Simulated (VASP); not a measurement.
Input of a VASP 6.6.1 run:

Contents of INCAR:

```
ALGO = Normal
EDIFF = 1E-6
ENCUT = 420
GGA = PE
GGA_COMPAT = False
ISIF = 2
ISMEAR = -1
LASPH = True
LCHARG = True
LELF = True
LREAL = False
LVHAR = True
LWAVE = False
NBANDS = 128
NELM = 120
PREC = Accurate
SIGMA = 0.5
```

The input KPOINTS:

```
k-points
0
Gamma
  4 4 2
```

File POSCAR:

```
BRu16
1.0
    5.4830553700      0.0000000600      0.0000000000
   -2.7415277300      4.7484652100      0.0000000000
    0.0000000000      0.0000000000      8.7086425000
Ru B
16 1
Direct
    0.1659008348      0.3336035793      0.1256686102
    0.3145742783      0.1292331214      0.3682821978
    0.1642140055      0.3327609912      0.6264544675
    0.3358825016      0.1717674962      0.8765235225
    0.1671271629      0.8341956432      0.1136219566
    0.3146059185      0.6866662884      0.3682935658
    0.1671069187      0.8341956432      0.6361710221
    0.3359048610      0.6653994165      0.8765268525
    0.6676837828      0.3336286336      0.1256836528
    0.8337681340      0.1675433882      0.3759700780
    0.6685204860      0.3327742523      0.6264480371
    0.8337723354      0.1675802422      0.8783774279
    0.6677134536      0.8354381436      0.1256484004
    0.8722206965      0.6868139080      0.3682587728
    0.6685499329      0.8371260574      0.6264804187
    0.8295106818      0.6654118353      0.8765286897
    0.5005887302      0.5008512993      0.4400185218
```

Potentials or basis: VASP PAW PBE potentials, release 64 (Ru_pv, B).

Run with:

```console
$ cat potpaw_PBE.64/Ru_pv/POTCAR potpaw_PBE.64/B/POTCAR > POTCAR
$ mpirun -np 1 vasp_std > vasp.out
```

Estimate the band gap on the k mesh.

zero (an odd number of electrons rules out a gap without spin polarisation).

Estimate the pressure.

11.8 GPa.

Predict the largest force.

4.084 eV/Å.

Stress tensor (GPa, compression positive):
```
14.36  0.01 -0.01
 0.01 14.38 -0.01
-0.01 -0.01  6.53
```

Caveat: the k points lie up to 0.36 Å⁻¹ apart, too coarse for converged energies and pressures of a metal; so wide a smearing shifts energies and pressures.

Cost: the PBE single point behind this (17 atoms in its input) took 57 min of wall time on one MPI rank of Intel Xeon 8259CL. The host was shared with other jobs, which can slow a run.

A second look at the settings:

There is a warning in the output of the VASP run above:

```
Your highest band is occupied at some k-points! Unless you are
performing a calculation for an insulator or semiconductor, without
unoccupied bands, you have included TOO FEW BANDS!! Please increase
the parameter NBANDS in file INCAR to ensure that the highest band
is unoccupied at all k-points. It is always recommended to include
a few unoccupied bands to accelerate the convergence of
molecular-dynamics runs (even for insulators or semiconductors),
since the presence of unoccupied bands improves wavefunction
prediction and helps to suppress 'band-crossings'.
```

With 128 bands the highest one wasn't always empty. A run without an empty band can't tell whether further states should be occupied, and if they should, its results are off.

The run was repeated with this line in the INCAR, and nothing else changed:

```
NBANDS = 180
```

The warning no longer appears.

|  | first run | second run |
| --- | --- | --- |
| energy per atom, σ → 0 (eV) | -8.9461 | -8.9304 |
| pressure (GPa) | 11.76 | 12.62 |
| largest force on an atom (eV/Å) | 4.084 | 4.106 |

With the change the energy per atom rises by 0.0157 eV and the pressure rises by 0.86 GPa. As far as this setting goes, the second run's values are the better ones. The other settings and the input cell are as before, and weren't tested.

Both runs used VASP 6.6.1, the later one in a build with local bug fixes that don't change this comparison. The second took 11 min on one core of an Intel Xeon 6975P-C, on a shared host.
